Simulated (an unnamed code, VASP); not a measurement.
## V (bcc) in two plane-wave programs

Wanted: the spread between two codes on one cell, functional and k mesh. The cell is taken from a series of runs on this material, whose earlier steps may have relaxed, scaled, displaced or heated it; both programs get it as it stands.

Calculated with the unnamed code; plane waves, with VASP 6.6.1 beside it; r2SCANh with an exact-exchange share of 0.1.

## 1. Starting point

Symmetry: Im-3m, No. 229, cubic system. Conventional cell: a = 2.984 Å, b = 2.984 Å, c = 2.984 Å, α = 90.00°, β = 90.00°, γ = 90.00°. Nearest to V lie 8 V at 2.58 Å.

Structure file:

```xyz
1
Lattice="-1.4919 1.4919 1.4919 1.4919 -1.4919 1.4919 1.4919 1.4919 -1.4919" Properties=species:S:1:pos:R:3 pbc="T T T"
V     0.0000    0.0000    0.0000
```

## 2. VASP: single point, r2SCANh with an exact-exchange share of 0.1

A single point takes one fixed geometry, so differences don't come from the geometry; what else differs is listed under the comparison.

Lines of VASP's logs that name or quote its potential files are left out.

The run reads the wave functions of an earlier VASP run, which isn't shown here.

The input, INCAR:

```
SYSTEM = V
PREC = Accurate
ENCUT = 400
EDIFF = 1E-06
NELM = 100
ISMEAR = -1
SIGMA = 0.05
LREAL = .FALSE.
ALGO = Normal
LHFCALC = .TRUE.
AEXX = 0.1
METAGGA = R2SCAN
LASPH = .TRUE.
NBANDS = 12
PRECFOCK = Fast
LORBIT = 11
LWAVE = .FALSE.
LCHARG = .FALSE.
KPAR = 8
ISIF = 2
```

The input, POSCAR:

```
V
1.0
   -1.4919319938      1.4919319938      1.4919319938
    1.4919319938     -1.4919319938      1.4919319938
    1.4919319938      1.4919319938     -1.4919319938
V
1
Direct
    0.0000000000      0.0000000000      0.0000000000
```

The input, KPOINTS:

```
Automatic mesh
0
Gamma
10 10 10
0 0 0
```

PAW data sets: V_sv (PBE family, release 64).

Run with:

```
> mpirun -np 8 vasp_std
```

Numbers of over 12 decimals in the logs are rounded to 6 here.

The log of the run:

```text
[banner, memory and clock lines left out]
running    8 mpi-ranks, on    1 nodes
 distrk:  each k-point on    1 cores,    8 groups
 distr:  one band on    1 cores,    1 groups

 POSCAR found type information on POSCAR V
 POSCAR found :  1 types and       1 ions
|                                                                             |
|           W    W    AA    RRRRR   N    N  II  N    N   GGGG   !!!           |
|           W    W   A  A   R    R  NN   N  II  NN   N  G    G  !!!           |
|           W    W  A    A  R    R  N N  N  II  N N  N  G       !!!           |
|           W WW W  AAAAAA  RRRRR   N  N N  II  N  N N  G  GGG   !            |
|           WW  WW  A    A  R   R   N   NN  II  N   NN  G    G                |
|           W    W  A    A  R    R  N    N  II  N    N   GGGG   !!!           |
|                                                                             |
|     For optimal performance we recommend to set                             |
|       NCORE = 2 up to number-of-cores-per-socket                            |
|     NCORE specifies how many cores store one orbital (NPAR=cpu/NCORE).      |
|     This setting can greatly improve the performance of VASP for DFT.       |
|     The default, NCORE=1 might be grossly inefficient on modern             |
|     multi-core architectures or massively parallel machines. Do your [...]  |
|     Unfortunately you need to use the default for GW and RPA                |
|     calculations (for HF NCORE is supported but not extensively tested      |
|     yet).                                                                   |
|                                                                             |

|                                                                             |
|               ----> ADVICE to this user running VASP <----                  |
|                                                                             |
|     You enforced a specific xc type in the INCAR file but a different       |
|     [... a line on the potential file left out ...]
|     I HOPE YOU KNOW WHAT YOU ARE DOING!                                     |
|                                                                             |

 LDA part: xc-table for (None), standard interpolation
 found WAVECAR, reading the header
 POSCAR, INCAR and KPOINTS ok, starting setup
 FFT: planning ... GRIDC
 FFT: planning ... GRID_SOFT
 FFT: planning ... GRID
 reading WAVECAR
 the WAVECAR file was read successfully
 initial charge from wavefunction
 entering main loop
       N       E                     dE             d eps       ncg     rms          rms(c)
DAV:   1    -0.148885642719E+02   -0.14889E+02   -0.19097E-01  1172   0.618E+00    0.227E+00
DAV:   2    -0.148703222691E+02    0.18242E-01   -0.47920E-02  1152   0.378E+00    0.391E-01
DAV:   3    -0.148695976576E+02    0.72461E-03   -0.40519E-03  1192   0.992E-01    0.166E-01
DAV:   4    -0.148696033864E+02   -0.57288E-05   -0.10617E-04  1136   0.123E-01    0.106E-01
DAV:   5    -0.148695929430E+02    0.10443E-04   -0.21058E-05  1156   0.720E-02    0.562E-02
DAV:   6    -0.148695928966E+02    0.46409E-07   -0.44011E-06  1156   0.303E-02
   1 F= -.14869593E+02 E0= -.14868569E+02  d E =-.204728E-02
```

Parts of OUTCAR (step 2):

```text
ion  position               nearest neighbor table
   1  0.000  0.000  0.000-

  LATTYP: Found a body centered cubic cell.
 ALAT       =     2.9838639876

 Subroutine GETGRP returns: Found 48 space group operations
 (whereof 48 operations were pure point group operations)

The static configuration has the point symmetry O_h .

 Found     47 irreducible k-points:

   k-points           NKPTS =     47   k-points in BZ     NKDIM =   1000   number of bands    NBANDS=     12

   dimension x,y,z NGX =    18 NGY =   18 NGZ =   18
   dimension x,y,z NGXF=    36 NGYF=   36 NGZF=   36

   ENCUT  =  400.0 eV  29.40 Ry    5.42 a.u.   4.21  4.21  4.21*2*pi/ulx,y,z

   NELECT =      13.0000    total number of electrons

 k-points in reciprocal lattice and weights: Automatic mesh
   0.00000000  0.00000000  0.00000000       0.001
   0.10000000  0.00000000  0.00000000       0.012
   0.20000000  0.00000000  0.00000000       0.012
   0.30000000  0.00000000  0.00000000       0.012
   0.40000000  0.00000000  0.00000000       0.012
   0.50000000  0.00000000  0.00000000       0.006
   0.10000000  0.10000000  0.00000000       0.024
   0.20000000  0.10000000  0.00000000       0.048
   0.30000000  0.10000000  0.00000000       0.048
[...]
0.50000000  0.50000000  0.40000000       0.012
   0.50000000  0.50000000  0.50000000       0.001

  exchange ACFDT corr.  =         0.00000000  see jH, gK, PRB 81, 115126

 average (electrostatic) potential at core
       1 -71.8570

 E-fermi :   9.7511

 k-point     1 :       0.0000    0.0000    0.0000
  band No.  band energies     occupation
      1     -58.4424      2.00000
      2     -30.0288      2.00000
      3     -30.0287      2.00000
      4     -30.0287      2.00000
      5       2.1104      2.00000
      6      10.5580      0.00000
      7      10.5581      0.00000
      8      10.5581      0.00000
      9      12.9720      0.00000
     10      12.9720      0.00000
    ...

 k-point     2 :       0.1000    0.0000    0.0000
  band No.  band energies     occupation
      1     -58.4217      2.00000
      2     -30.1305      2.00000
      3     -30.0591      2.00000
      4     -30.0297      2.00000
      5       2.5525      2.00000
      6      10.3268      0.00002
      7      10.4767      0.00000
      8      10.8669      0.00000
      9      12.7586      0.00000
     10      12.9774      0.00000
    ...

 k-point     3 :       0.2000    0.0000    0.0000
  band No.  band energies     occupation
    ...
      2     -30.3909      2.00000
      3     -30.1367      2.00000
      4     -30.0312      2.00000
      5       3.7498      2.00000
      6       9.5843      1.93123
      7      10.0804      0.00276
      8      11.7294      0.00000
      9      12.5271      0.00000
     10      13.0162      0.00000
     11      28.7902      0.00000
    ...

  Total       -0.1266454     -0.1266454     -0.1266454      0.0000000      0.0000000     -0.0000000
  in kB      -15.2754065    -15.2754065    -15.2754065      0.0000000      0.0000000     -0.0000000
  external PRESSURE =     -15.2754065 kB  Pullay stress =       0.0000000 kB

  energy-cutoff  :      400.00
  volume of cell :       13.28
      direct lattice vectors                 reciprocal lattice vectors
    -1.491931994  1.491931994  1.491931994     0.000000000  0.335135919  0.335135919
     1.491931994 -1.491931994  1.491931994     0.335135919  0.000000000  0.335135919
     1.491931994  1.491931994 -1.491931994     0.335135919  0.335135919  0.000000000

 POSITION                                       TOTAL-FORCE (eV/Angst)
 -----------------------------------------------------------------------------------
      0.00000      0.00000      0.00000        -0.000000      0.000000     -0.000000
 -----------------------------------------------------------------------------------
    total drift:                               -0.000000     -0.000000     -0.000000

  FREE ENERGIE OF THE ION-ELECTRON SYSTEM (eV)
  ---------------------------------------------------
  free  energy   TOTEN  =       -14.8695928966 eV

  energy  without entropy=      -14.8675456212  energy(sigma->0) =      -14.86856926

 total charge
# of ion       s       p       d       tot
------------------------------------------
    1        2.345   6.259   3.010  11.615

[... 3 further parts left out ...]
```

This run has no spin polarisation, so a moment on V, if there is one, isn't seen. Its electron count is odd, so without a moment it is a metal by construction.

## 3. The unnamed code: single point, r2SCANh with an exact-exchange share of 0.1

The unnamed code runs on its PAW soft_1 files.

The same cell, functional, mesh and smearing now go to the unnamed code.

The input, input.yaml:

```yaml
crystal:
  lattice:
    - [-1.4919319938, 1.4919319938, 1.4919319938]
    - [1.4919319938, -1.4919319938, 1.4919319938]
    - [1.4919319938, 1.4919319938, -1.4919319938]
  atoms:
    - { symbol: V, position: [0.0, 0.0, 0.0] }
basis:
  ecutwfc: 500
  xc_grid: 2
hamiltonian:
  xc: r2scanh
  pseudopotentials: { kind: paw, paw: { folder: soft_1 } }
kpoints:
  mp_grid: { grid: [10, 10, 10] }
scf:
  occupations: { method: fermi_dirac, width: 0.05 }
  max_iter: 150
output:
  forces: true
  stress: true
checkpoint:
  write: "../V.r2scanh.run"
  compress: false
  write_wavefunctions: false
  write_every: 100000
```

Run with:

```
> dft run input.yaml --threads 4 --pin off --max-ram 13189MiB --backend cpu --events-out ev --progress --plain --runs-dir out
```

The log of the run:

```text
Warning: output.stress: scf.convergence.dr2_threshold = 1e-7 eV (the SCF's general default) is looser than the 1e-10 eV advised for a printed stress (1e-10 eV for each atom of the cell: 1). What an SCF threshold leaves in a stress goes as its square root, and in the free energy as the threshold itself, and one threshold admits the most on a small cell: [figures from the program's tests cut] Set scf.convergence.dr2_threshold to 1e-10 eV or tighter. The threshold is an SCF's pass mark: one that does not reach it within its budget of iterations ends unconverged, or closes short of it on a stop that the run arms, and scf.convergence.dr2_threshold's page says what that costs each kind of run
Warning: output.stress: scf.exx.energy_threshold = 1e-6 eV is looser than the 1e-8 eV advised for a stress under a hybrid functional (1e-8 eV for each atom of the cell: 1). Every SCF of the exchange loop can meet its threshold on dr2 while the loop round them stops early: no threshold on dr2 bounds what that leaves in the stress. Set scf.exx.energy_threshold to 1e-8 eV or tighter. The threshold is the loop's pass mark: a loop that does not reach it within its budget of cycles ends unconverged, and scf.exx.energy_threshold's page has the law
Engine: dft, aarch64-unknown-linux-gnu
Pseudopotentials: kind: paw
Pseudopotential: V, paw, valence charge 13, recommended cutoff 500 eV (meta_gga), soft_1/V.paw
Functional definition: r2SCANh
  parameter a = 0.1
[... 14 lines left out ...]
PAW one-centre angular grid: V, 590 points (default); XC on 160 Gauss nodes
Initial density: superposition of atomic densities (chi_scale 0.1, normalization cell)
Initial wavefunctions: pseudopotential atomic-orbital guess
Functional: x = r2scan, c = r2scan; τ floored in thin density (d = 2e-4 eV/Å³), warm-up for x = 0.9 r2scan + 0.1 exact, c = r2scan; τ floored in thin density (d = 2e-4 eV/Å³)
iter 1 solved again at ethr=7.85e-3 eV; its pass at ethr=1.00e-1 eV (dr2=1.02e0 eV) is discarded
SCF iter   1: F=—  HF=-2917.300610 eV  |F-HF|=—  |Δ(HF+E_count)|=         —  Δρ=9.08e-2  dr2=1.02e0  dr2_τ=2.91e-2  ethr=7.85e-3  ⟨swp⟩=2.2  Hψ=2468  notcnv=0
preconditioner: auto → none  [metal: Δε(μ)=0.053 eV  Ē_g=7.628 eV  σ=0.050 eV  W_gap=0.25  n_scr=0 (ndim 8)  ℏωp=22.8 eV  f_vac=0.000  D(μ)=0.75/eV (n_scr^D=12)]
SCF iter   2: F=—  HF=-2917.078533 eV  |F-HF|=—  |Δ(HF+E_count)|=   2.22e-1  Δρ=4.11e-2  dr2=1.25e-1  dr2_τ=2.42e-2  ethr=7.84e-3  ⟨swp⟩=3.6  Hψ=1475  notcnv=0
iter 3 solved again at ethr=4.61e-5 eV; its pass at ethr=9.62e-4 eV (dr2=6.00e-3 eV) is discarded
SCF iter   3: F=—  HF=-2917.051408 eV  |F-HF|=—  |Δ(HF+E_count)|=   2.71e-2  Δρ=1.21e-2  dr2=5.86e-3  dr2_τ=9.87e-4  ethr=4.61e-5  ⟨swp⟩=2.2  Hψ=2181  notcnv=0
SCF iter   4: F=—  HF=-2917.061291 eV  |F-HF|=—  |Δ(HF+E_count)|=   9.88e-3  Δρ=3.33e-3  dr2=1.32e-3  dr2_τ=2.45e-5  ethr=4.51e-5  ⟨swp⟩=3.1  Hψ=1240  notcnv=0
SCF iter   5: F=—  HF=-2917.060962 eV  |F-HF|=—  |Δ(HF+E_count)|=   3.29e-4  Δρ=5.51e-4  dr2=3.93e-5  dr2_τ=1.04e-6  ethr=1.02e-5  ⟨swp⟩=3.0  Hψ=995  notcnv=0
SCF iter   6: F=—  HF=-2917.060951 eV  |F-HF|=—  |Δ(HF+E_count)|=   1.04e-5  Δρ=7.95e-5  dr2=4.87e-7  dr2_τ=6.61e-8  ethr=3.03e-7  ⟨swp⟩=3.0  Hψ=948  notcnv=0
SCF iter   7: F=—  HF=-2917.060952 eV  |F-HF|=—  |Δ(HF+E_count)|=   1.00e-7  Δρ=3.23e-5  dr2=1.06e-7  dr2_τ=4.82e-9  ethr=3.74e-9  ⟨swp⟩=4.0  Hψ=1237  notcnv=0
SCF iter   8: F=—  HF=-2917.060952 eV  |F-HF|=—  |Δ(HF+E_count)|=   2.36e-8  Δρ=6.86e-6  dr2=4.62e-9  dr2_τ=2.00e-10  ethr=8.12e-10  ⟨swp⟩=3.0  Hψ=891  notcnv=0
SCF iter   9: F=-2917.060952 eV  HF=-2917.060952 eV  |F-HF|=2.09e-11  |Δ(HF+E_count)|=  4.81e-10  Δρ=6.13e-7  dr2=3.09e-11  dr2_τ=2.45e-12  ethr=3.55e-11  ⟨swp⟩=3.4  Hψ=990  notcnv=0
SCF 1 converged in 9 iterations: F = -2917.060952 eV  dr2 = 3.09e-11
  greatest PAW one-centre occupation: 0.999 electrons in one spin orbital (limit 2), on the V atom at site 0 (counted from 0), in its partial waves of l = 0
Initial density: handed on by an earlier stage of this run
Initial wavefunctions: those handed on with the density
Functional: x = 0.9 r2scan + 0.1 exact, c = r2scan; τ floored in thin density (d = 2e-4 eV/Å³)
Frozen-core exchange: fock
iter 1 solved again at ethr=1.35e-4 eV; its pass at ethr=1.00e-1 eV (dr2=1.76e-2 eV) is discarded
SCF iter   1: F=—  HF=-2916.090587 eV  |F-HF|=—  |Δ(HF+E_count)|=         —  Δρ=1.43e-2  dr2=2.47e-2  dr2_τ=6.37e-4  ethr=1.35e-4  ⟨swp⟩=4.0  Hψ=2292  notcnv=0
preconditioner: auto → none  [insulator: Δε(μ)=0.267 eV  Ē_g=7.958 eV  σ=0.050 eV  W_gap=0.85  n_scr=0 (ndim 8)  ℏωp=22.8 eV  f_vac=0.000  D(μ)=0.24/eV (n_scr^D=0)]
SCF iter   2: F=—  HF=-2916.083619 eV  |F-HF|=—  |Δ(HF+E_count)|=   6.97e-3  Δρ=4.02e-3  dr2=1.16e-3  dr2_τ=4.77e-4  ethr=1.35e-4  ⟨swp⟩=3.9  Hψ=1524  notcnv=0
SCF iter   3: F=—  HF=-2916.083280 eV  |F-HF|=—  |Δ(HF+E_count)|=   3.39e-4  Δρ=1.03e-3  dr2=7.59e-5  dr2_τ=9.69e-6  ethr=8.61e-6  ⟨swp⟩=3.2  Hψ=1142  notcnv=0
SCF iter   4: F=-2916.083328 eV  HF=-2916.083328 eV  |F-HF|=7.58e-8  |Δ(HF+E_count)|=   4.81e-5  Δρ=5.78e-5  dr2=5.12e-7  dr2_τ=1.16e-7  ethr=4.02e-7  ⟨swp⟩=3.0  Hψ=982  notcnv=0
SCF 2 stopped early in 4 iterations: F = -2916.083328 eV  dr2 = 5.12e-7
hybrid outer 1: dexx = +1.930e-3 eV, tail = 2.32e-6 eV
Frozen-core exchange: fock
SCF iter   1: F=—  HF=-2916.083320 eV  |F-HF|=—  |Δ(HF+E_count)|=         —  Δρ=2.73e-5  dr2=7.64e-8  dr2_τ=5.21e-9  ethr=8.91e-8  ⟨swp⟩=4.9  Hψ=1401  notcnv=0
preconditioner: auto → none  [insulator: Δε(μ)=0.272 eV  Ē_g=7.897 eV  σ=0.050 eV  W_gap=0.85  n_scr=0 (ndim 8)  ℏωp=22.8 eV  f_vac=0.000  D(μ)=0.22/eV (n_scr^D=0)]
SCF iter   2: F=-2916.083320 eV  HF=-2916.083320 eV  |F-HF|=2.94e-9  |Δ(HF+E_count)|=   3.71e-8  Δρ=5.02e-6  dr2=1.39e-9  dr2_τ=7.16e-10  ethr=5.31e-10  ⟨swp⟩=3.4  Hψ=1064  notcnv=0
SCF 3 converged in 2 iterations: F = -2916.083320 eV  dr2 = 1.39e-9
  Residual-converged pass: ⟨swp⟩=3.0  Hψ=999  notcnv=0  max |occ|·‖R‖ = 2.3e-6 eV (tolerance 2.4e-6 eV)  dr2=1.41e-9  dr2_τ=7.61e-10  dr2_onsite=4.83e-9  max |Δocc| = 6.4e-12
hybrid outer 2: dexx = +5.481e-8 eV, tail = 1.39e-8 eV, Δε = 2.81e-3 eV (about 3.18e-4 eV left of the loop's levels)
hybrid SCF converged: 2 outer / 6 inner (+9 warm-up), last move |dexx| = 5.48e-8 eV, tail = 1.39e-8 eV
Stability not checked: this state was not tested for a lower state beside it, because the functional holds exact exchange (a hybrid, or Hartree-Fock), whose exchange loop this test does not read (fock_operator; see scf.lower_state_search)
Free energy (F): -2916.083320 eV
Frozen-core exchange: fock
Harris-Foulkes:  -2916.083320 eV  (|F-HF|=2.94e-9)
Internal energy: -2916.080884 eV  (E = F + TS)
E sigma→0 (E₀):  -2916.082102 eV
Entropy (-TS):   -0.002436 eV (-2.436 meV/atom)
Fermi energy:    16.681338 eV
--- Per-component energies (eV) ---
  E_band       = -170.341110
  E_kinetic    = 295.497612
  E_local      = -963.023924  (includes V_loc(G=0)·N_el)
  E_nonlocal   = 79.971567
  E_hartree    = 399.724411
  E_xc         = -101.000524
  E_vxc        = -146.209483  (∫ρ·V_xc dr)
  E_exx        = -20.522372  (= α·E_x^exact, valence–valence)
  E_paw        = -1122.406831  (= ΣΔE_a)
  E_vpaw       = -204.539445  (= ΣTr[D̂ρ^β])
  E_aug_tail   = 0.000522  (compensation charges beyond the density's cutoff)
  E_vtau       = 9.559122  (kinetic-family band-sum trace: ∫τ·v_τ [+ j·A + Jᵃ·Aᵃ] dr)
  E_ewald      = -1484.018795
  E_core_change = -0.302549  (= ΣΔE_core)
  E_smearing   = -0.002436  (= −TS)
  E_closure    = 0.000000  (closes the sum)
  Σ components = -2916.083320   (vs F -2916.083320, Δ=4.55e-13)
--- Forces (eV/Å), atoms counted from 1 ---
  atom   1  V      0.00000000    -0.00000000     0.00000000
  max |Σ_I F_I| component: 2.67e-31 eV/Å
--- Stress (GPa, compression-positive) ---
       -1.284806       0.000000      -0.000000
        0.000000      -1.284806      -0.000000
       -0.000000      -0.000000      -1.284806
  P = ⅓ Tr σ = -1.2848 GPa (-12.848 kbar)
--- Band table (eV; the first three rows and the last of 47) ---
  k-point 0: bands = ["-51.5262", "-23.0919", "-23.0919", "-23.0919", "9.0500", "17.4670", "17.4670", "17.4670", "19.8866"]
  k-point 1: bands = ["-51.5054", "-23.1933", "-23.1218", "-23.0923", "9.4925", "17.2392", "17.3920", "17.7787", "19.6746"]
  k-point 2: bands = ["-51.4505", "-23.4542", "-23.1999", "-23.0939", "10.6898", "16.5131", "16.9874", "18.6418", "19.4423"]
  k-point 46: bands = ["-51.1552", "-23.7683", "-23.7683", "-23.7683", "13.1381", "13.1381", "21.1019", "21.1019", "21.1019"]
  guard bands above this table: 2 of the run's 11 bands. The solve was not asked for them (output.publish_guard_bands: true or output.eigenvalues: true publishes all)
```

Wall time 16 s (4 threads of Arm Neoverse V1, shared host); peak memory 1.4 GiB.

Reading the cycles: dr2 is the Hartree energy of the density residual (eV), the measure of convergence; HF is the Harris–Foulkes estimate of the energy, which meets the free energy F at convergence.

The run ends at a pressure of -1.28 GPa.

## 4. Differences

Known differences besides the potentials themselves: exact exchange at q = 0 is treated differently, which shows on coarse meshes; VASP keeps PBE cores, the unnamed code makes them for the functional; the cutoff is 500 eV in the unnamed code and 400 eV in VASP; VASP takes a coarser grid for exact exchange (PRECFOCK = Fast). Total energies have different zeros and are not compared.

The two programs side by side:

| quantity | unnamed code | VASP | difference |
| --- | --- | --- | --- |
| pressure (GPa) | -1.28 | -1.53 | +0.24 |

## 5. Results

```
difference in pressure (single point, r2SCANh with an exact-exchange share of 0.1) : 0.24 GPa
```

In words: The difference in pressure is 0.24 GPa (single point, r2SCANh with an exact-exchange share of 0.1), within the 1 GPa picked in this series as the mark of a large difference. Such differences can come from data sets, numerical settings and the points named under the comparisons, not from the functional's error against experiment.

## Correction: the electronic cycle stopped too early

The electronic cycle of VASP's single point in step 2 ended like this:

```text
DAV:   4    -0.148696033864E+02   -0.57288E-05   -0.10617E-04  1136   0.123E-01    0.106E-01
DAV:   5    -0.148695929430E+02    0.10443E-04   -0.21058E-05  1156   0.720E-02    0.562E-02
DAV:   6    -0.148695928966E+02    0.46409E-07   -0.44011E-06  1156   0.303E-02
```

It met EDIFF = 1e-06 eV while the density's residual, rms(c) in the last column, was still 0.0056. EDIFF only tests the change in energy from one step to the next, and that can pause while the density is still moving.

The rerun has a tighter EDIFF. It starts from fresh semilocal orbitals, as the first run did. Changes to INCAR:

```diff
-EDIFF = 1E-06
+EDIFF = 1E-09
-NELM = 100
+NELM = 300
```

Started by `mpirun -np 8 vasp_std`, it ends with:

```text
DAV:  19    -0.148695976493E+02   -0.42654E-08   -0.36700E-11   600   0.902E-05    0.773E-05
DAV:  20    -0.148695976523E+02   -0.30047E-08   -0.17449E-11   600   0.605E-05    0.490E-05
DAV:  21    -0.148695976527E+02   -0.47314E-09   -0.67429E-12   600   0.398E-05
   1 F= -.14869598E+02 E0= -.14868570E+02  d E =-.205531E-02
```

Before and after:

| run | EDIFF (eV) | last rms(c) | energy (eV) | pressure (GPa) |
| --- | --- | --- | --- | --- |
| first run | 1e-06 | 5.6e-03 | -14.8686 | -1.53 |
| the same again | 1e-06 | 5.6e-03 | -14.8686 | -1.53 |
| test | 1e-08 | 2.0e-05 | -14.8686 | -2.08 |
| rerun | 1e-09 | 4.9e-06 | -14.8686 | -2.08 |

The last two rows agree within 0.0001 eV and 0.01 GPa, so these results are converged in this setting to about that. The first run was on 8 MPI ranks of Intel Xeon Platinum 8488C (Sapphire Rapids), shared host. The new runs used another build of VASP 6.6.1, on 8 MPI ranks of AMD EPYC (Zen 4) in a virtual machine, shared host.

The pressure goes from -1.53 to -2.08 GPa. These values supersede the first ones. Other numbers and conclusions above still rest on the first settings, and may be off too.

Beside the unnamed code, whose run is unchanged (differences are the unnamed code less VASP):

| quantity | unnamed code | VASP, first | VASP, rerun | difference, first | difference, rerun |
| --- | --- | --- | --- | --- | --- |
| pressure (GPa) | -1.28 | -1.53 | -2.08 | +0.24 | +0.80 |

The rerun lies farther from the unnamed code, so this doesn't explain the difference.

[Lines on the potential files, build, host, timing and source positions are cut from VASP's logs without a mark.]

[Logs are printed without paths, hosts, clocks, repeated set-up lines and the standing remarks that a program may print on its own settings, such as how far it seeks lower states.]

[Hosts, paths, dates, database ids (printed as entryN), source tags and the programs' standing remarks are cut or masked in the printed files.]

[VASP runs that did not converge can be left out without a line of their own.]
